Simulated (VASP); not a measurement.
Crystal: Ti2BN.

```
Ti B N
1.0
     1.64897   -8.61389    0.18001
     1.44411    8.57654   -0.15356
     0.02540   -0.05841    3.04353
Ti B N
4 2 2
Cartesian
  1.5758 -3.4027 0.9085
  1.4852 7.3047 2.0869
  1.4780 3.2644 2.1673
  1.6747 -7.3164 0.9607
  1.5125 -0.5219 0.7645
  1.6033 0.4032 2.3037
  1.5042 5.3273 2.1768
  1.5254 -5.3731 0.9328
```

The cell was built by a generator and needn't be a form met in nature.

| Item | Value |
| --- | --- |
| Program | VASP 6.6.1 |
| Task | relaxation of cell and atoms |
| Functional | PBE |
| Potentials or basis | VASP PAW PBE potentials, release 64 (Ti_sv, B, N) |
| Cutoff | 520 eV |
| k mesh | 7 × 7 × 7 |
| Occupations | gaussian, width 0.15 eV |
| Spin | no spin polarisation |

At the start: pressure 4.8 GPa; volume 10.11 Å³/atom.

Task: How do energy, volume and symmetry change on relaxing?

Result: Over 15 steps the energy falls by 52.2 meV/atom and the volume is 10.19 Å³/atom (+0.9 %); space group Cmcm (No. 63, to 0.05 Å).

The path:
```csv
step,energy change (eV),largest force (eV/Å),pressure (GPa),volume (Å³)
1,0.0000,1.7410,4.85,80.87
2,0.0955,0.4905,-7.78,84.45
3,-0.3112,0.4662,-5.78,83.75
4,-0.3755,0.6303,3.45,80.54
5,-0.3918,0.4677,0.53,81.51
6,-0.4114,0.1431,0.24,81.56
7,-0.4117,0.1514,0.23,81.56
8,-0.4148,0.0825,-0.36,81.73
9,-0.4151,0.0778,-0.62,81.81
10,-0.4164,0.0751,0.36,81.45
11,-0.4165,0.0701,0.30,81.50
12,-0.4173,0.0457,0.07,81.54
13,-0.4173,0.0600,-0.07,81.57
14,-0.4174,0.0440,-0.01,81.55
15,-0.4178,0.0183,0.01,81.56
```

Final structure:
```xyz
8
Lattice="1.5696 -8.6110 -0.0032 1.5727 8.6108 0.0037 0.0001 0.0000 3.0143" Properties=species:S:1:pos:R:3 pbc="T T T"
Ti    1.5533   -3.3071    0.7576
Ti    1.5592    7.3764    2.2671
Ti    1.5571    3.3236    2.2653
Ti    1.5571   -7.3593    0.7517
B     1.5586   -0.4595    0.7555
B     1.5586    0.4760    2.2620
N     1.5543    5.3645    2.2670
N     1.5555   -5.3475    0.7559
```

Time and hardware: the PBE cell relaxation behind this (8 atoms in its input) took 32 min of wall time on 4 MPI ranks of Intel Xeon 6975P-C (Granite Rapids). Launch command: `mpirun -np 4 vasp_std > vasp.out`. The host was shared, so the time is rough.

Follow-up:

There is a warning in the output of the VASP run above:

```
You have a (more or less) 'small supercell' and for smaller cells
it is recommended to use the reciprocal-space projection scheme!
The real-space optimization is not efficient for small cells and it
is also less accurate ...
Therefore, set LREAL=.FALSE. in the INCAR file.
```

LREAL = Auto evaluates the projectors on a real-space grid. That approximation is meant to save time in large cells, and LREAL = .FALSE. avoids its error.

So the calculation was run again with this line in the INCAR, and nothing else changed:

```
LREAL = .FALSE.
```

The warning no longer appears.

|  | first run | second run |
| --- | --- | --- |
| relaxed volume per atom (Å³) | 10.19 | 10.20 |
| relaxed length of the third cell vector (Å) | 3.014 | 3.015 |

Here the values hardly move, which could only be known by checking.

Both runs used VASP 6.6.1, the later one in a build with local bug fixes. The second took 169 min on one core of an Intel Xeon Platinum 8375C, on a shared host.
